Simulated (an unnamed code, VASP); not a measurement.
# YN: results and run times by method

The system is a crystal of composition YN. A run at the G₀W₀+BSE@PBEsol level (2 atoms, 5×5×5 k mesh) took 2.1 min in VASP, with 1 MPI rank on an Intel Xeon Platinum 8488C (Sapphire Rapids).

Cell: 2 atoms, space group Fm-3m, edges of 3.462 Å, angles of 60°, 14.67 Å³ per atom. Single points, run with the unnamed code. Settings: no spin polarisation.

| Method | Basis | k mesh | Gap (eV) | Pressure (GPa) | Correlation energy (eV/atom) | Hardware | Notes |
| --- | --- | --- | --- | --- | --- | --- | --- |
| PBE | PAW, 420 eV | 6×6×6 | 0.18 | 1.1 | – | 4 threads, Arm Neoverse N1 | also forces, stress and fields on a grid |
| r²SCAN | PAW, 500 eV | 10×10×10 | 0.58 | 0.0 | – | 1 thread, Intel Xeon Platinum 8259CL (Cascade Lake) | also forces, stress and bands on a path |
| HF | PAW, 420 eV | 6×6×6 | 7.75 | 7.4 | – | 1 thread, Intel Xeon Platinum 8259CL (Cascade Lake) | also forces, stress and bands on a path |
| HSE06 | PAW, 420 eV | 6×6×6 | 1.09 | −1.4 | – | 1 thread, Intel Xeon Platinum 8259CL (Cascade Lake) | also forces, stress and bands on a path |
| PBE0 | PAW, 420 eV | 6×6×6 | 1.76 | −1.3 | – | 1 thread, Intel Xeon Platinum 8259CL (Cascade Lake) | also forces, stress, bands on a path and fields on a grid |
| RPA@PBE | norm-conserving potentials, 1240 eV | 6×6×6 | – | – | −14.105 | 1 × NVIDIA H100 + 2 threads, AMD EPYC 7R13 (Zen 3) | response to 480 eV, extrapolated; also fields on a grid |
| G₀W₀@HSE06 | PAW, 420 eV | 6×6×6 | 1.19 | – | – | 1 × NVIDIA H100 + 2 threads, AMD EPYC 7R13 (Zen 3) | 217 empty bands; screening to 220 eV; contour deformation |
| G₀W₀@PBE | PAW, 420 eV | 6×6×6 | 0.70 | – | – | 1 × NVIDIA H100 + 2 threads, AMD EPYC 7R13 (Zen 3) | 399 empty bands; screening to 300 eV; contour deformation |
| G₀W₀@PBE0 | PAW, 420 eV | 6×6×6 | 1.40 | – | – | 1 × NVIDIA H100 + 2 threads, AMD EPYC 7R13 (Zen 3) | 217 empty bands; screening to 220 eV; contour deformation |

On like hardware and at like settings, HSE06 took about as long as HF. No ratio to HF is drawn for the other higher levels, since the runs differ in hardware or settings. The gap is 0.91 eV wider with HSE06 than with PBE. The 1.19 eV of G₀W₀@HSE06 is a quasiparticle gap; its starting point has 1.09 eV.

Another cell: 2 atoms, space group Fm-3m, edges of 3.449 Å, angles of 60°, 14.50 Å³ per atom. Single points, run with VASP 6.6.1. Settings: no spin polarisation.

| Method | Basis | k mesh | Gap (eV) | Lowest direct exciton (eV) | Pressure (GPa) | Wall time | Hardware | Notes |
| --- | --- | --- | --- | --- | --- | --- | --- | --- |
| PBE | PAW (N_GW, Y_sv_GW), 450 eV | 6×6×6 | 0.16 | – | – | 8.4 s | 1 MPI rank, Intel Xeon 6975P-C (Granite Rapids) | also fields on a grid |
| r²SCAN | PAW (N, Y_sv), 660 eV | 6×6×6 | 0.57 | – | 2.2 | 2.9 min | 1 MPI rank, Intel Xeon Platinum 8259CL (Cascade Lake) | also fields on a grid |
| HF | PAW (N, Y_sv), 520 eV | 5×5×5 | 8.12 | – | 8.5 | 11 min | 1 MPI rank, Intel Xeon Platinum 8488C (Sapphire Rapids) |  |
| HSE06 | PAW (N, Y_sv), 520 eV | 6×6×6 | 1.09 | – | 0.2 | 9.4 min | 1 MPI rank, Intel Xeon Platinum 8488C (Sapphire Rapids) | PRECFOCK = Fast |
| G₀W₀@PBE | PAW (N_GW, Y_sv_GW), 450 eV | 6×6×6 | 0.60 | – | – | 4.3 min | 1 MPI rank, Intel Xeon 6975P-C (Granite Rapids) | 78 bands; screening to 150 eV; PRECFOCK = Fast |
| evGW₀@PBE | PAW (N_GW, Y_sv_GW), 450 eV | 5×5×5 | 1.05 | – | – | 26 min | 1 MPI rank, Intel Xeon Platinum 8488C (Sapphire Rapids) | 284 bands; screening to 200 eV; 4 iterations; PRECFOCK = Fast |
| G₀W₀+BSE@PBEsol | PAW (N_GW, Y_sv_GW), 450 eV | 5×5×5 | 0.84 | 1.19 | – | 2.1 min | 1 MPI rank, Intel Xeon Platinum 8488C (Sapphire Rapids) | 46 bands; screening to 100 eV; BSE over 3 filled and 6 empty bands; PRECFOCK = Fast in GW |

No ratio to PBE is drawn for the higher levels, since the runs differ in hardware or settings. The 0.60 eV of G₀W₀@PBE is a quasiparticle gap; its starting point has 0.16 eV. The exciton of G₀W₀+BSE@PBEsol is to be compared with that run's direct quasiparticle gap of 1.34 eV. The times of r²SCAN, HF and HSE06 include a first step with PBE, which took 32 s, 6.1 s and 7.2 s. Of the 2.1 min for G₀W₀+BSE@PBEsol, the GW step itself took 69 s and the BSE step took 44 s.

The starting cell is the same as just above. Relaxations of cell and atoms, run with the unnamed code. Settings: no spin polarisation.

| Method | Basis | k mesh | Relaxed volume (Å³/atom) | Gap (eV) | Hardware | Notes |
| --- | --- | --- | --- | --- | --- | --- |
| PBE | PAW, 420 eV | 8×8×8 | 14.76 | 0.21 | 1 thread, Intel Xeon Platinum 8259CL (Cascade Lake) |  |
| r²SCAN+rVV10 | PAW, 500 eV | 9×9×9 | 14.57 | 0.61 | 1 thread, Arm Neoverse V1 | also fields on a grid |
| PBE0 | PAW, 420 eV | 5×5×5 | 14.56 | 1.97 | 1 × NVIDIA H100 + 2 threads, AMD EPYC 7R13 (Zen 3) |  |

No ratio to PBE is drawn for r²SCAN+rVV10 or PBE0, since the runs differ in hardware and settings.

Each step of the G₀W₀+BSE@PBEsol run was launched with `mpirun -np 1 vasp_std > vasp.out`.

Each time is the wall time of a single run on a shared host, where other jobs can slow it. The unnamed code was a development build of December 2026. Gaps are read on the k mesh, which can miss the band edges. Results belong to these settings; their convergence is not shown here.

Refining the calculation:

There is a warning in the output of one of the VASP runs behind these results (YN, GW on PBE, 5×5×5 mesh):

```
Automatic setting of frequency mesh for GW failed. Frequency mesh
properly not suitable for determining QP energies. Consider
increasing number of kpoints.
```

The frequency grid, with NOMEGA = 64 and OMEGAMAX left to VASP, is too coarse for a Kohn–Sham gap of 0.34 eV. The warning speaks of k-points, but it appears when OMEGAMAX/NOMEGA is more than about half the Kohn–Sham gap, and a denser frequency grid ends it on the same k mesh.

So the calculation was run again with these lines in the INCAR, and nothing else changed:

```
NOMEGA = 192
OMEGAMAX = 30
```

The warning no longer appears. A third run, with NOMEGA = 288, tests whether that is enough.

|  | first run | second run | third run |
| --- | --- | --- | --- |
| quasiparticle gap (eV) | 1.05 | 0.93 | 0.91 |
| least direct quasiparticle gap (eV) | 1.55 | 1.43 | 1.41 |

The coarse grid made the gap 0.12 eV wider than the second run's. Refining further moves it by only 0.02 eV, so about 0.91 eV is the value to keep from these settings. The k mesh, the bands and the response cutoff are unchanged, so this says nothing about their convergence.

All runs used VASP 6.6.1, the later ones in a build with local bug fixes that don't change this comparison. The second took 45 min on one core of an Intel Xeon Platinum 8375C, on a shared host.

Launch command of one of the unnamed-code runs: `dft run input.yaml --threads 4 --pin off --max-ram 3686MiB --backend cpu --events-out ev --progress --plain --runs-dir out`
